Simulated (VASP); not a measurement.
Runs of VASP 6.6.1 on SbTe2O. The structure is that of space group P4/mmm (No. 123), or close to it. The cells are those of the table. 

```csv
task,cell,k mesh,cutoff (eV),gap on the mesh (eV),pressure (GPa),relaxed volume (Å³/atom)
relaxation of cell and atoms,"relaxed from a = 4.116, b = 4.116, c = 6.102 Å, 4 atoms",12 × 12 × 8,600,-,0.0,(a)
single point,"a = 4.176, b = 4.176, c = 5.903 Å, 4 atoms",12 × 12 × 8,520,none,0.0,-
single point,"a = 4.116, b = 4.116, c = 6.102 Å, 4 atoms",4 × 4 × 4,520,none,-0.3,-
relaxation of cell and atoms,"relaxed from a = 4.384, b = 4.384, c = 5.983 Å, 4 atoms",4 × 4 × 4,600,-,0.0,25.68
single point,"a = 4.384, b = 4.384, c = 5.983 Å, 4 atoms",4 × 4 × 4,520,none,-4.9,-
```

Alike in all rows: level PBE; potentials or basis VASP PAW PBE potentials, release 64 (Sb, Te, O); no spin polarisation; smearing gaussian 0.1 eV.

Problem. Estimate the missing entries.

Solution. (a) 25.71.

Caveats: some runs use coarse meshes; spin-orbit coupling is left out, which moves the levels of the heavy elements; an odd number of electrons without spin polarisation forces a metal (some runs); a magnetic or distorted state may lie lower (some runs); the bands computed are all filled at some k points, so no gap is given (some runs).

A k mesh can miss the band edges, and the runs leave out spin-orbit coupling on Sb, Te.

A gap of «none» marks levels without a gap at the run's occupations.

Wall-clock times with 4 atoms in the input: PBE single point (3 runs), 26 s to 3.2 min each; PBE cell relaxation (2 runs), 2.5 to 10 min each. They ran on one MPI rank of Intel Xeon Platinum 8488C (Sapphire Rapids). Launch command: `mpirun -np 1 vasp_std > vasp.out`. This isn't a like-for-like benchmark. The hosts were shared with other jobs.

Refining the calculation:

There is a warning in the output of one of the VASP runs behind these results (SbTe2O, PBE, 4×4×4 mesh):

```
Your highest band is occupied at some k-points! Unless you are
performing a calculation for an insulator or semiconductor, without
unoccupied bands, you have included TOO FEW BANDS!! Please increase
the parameter NBANDS in file INCAR to ensure that the highest band
is unoccupied at all k-points. It is always recommended to include
a few unoccupied bands to accelerate the convergence of
molecular-dynamics runs (even for insulators or semiconductors),
since the presence of unoccupied bands improves wavefunction
prediction and helps to suppress 'band-crossings'.
```

With 15 bands the highest one wasn't always empty. A run without an empty band can't tell whether further states should be occupied, and if they should, its results are off.

The run was repeated with this line in the INCAR, and nothing else changed:

```
NBANDS = 21
```

The warning no longer appears.

|  | first run | second run |
| --- | --- | --- |
| relaxed volume per atom (Å³) | 25.68 | 25.68 |

Here the values hardly move, which could only be known by checking.

Both runs used VASP 6.6.1, the later one in a build with local bug fixes. The second took 169 s on one core of an Intel Xeon 6975P-C, on a shared host.
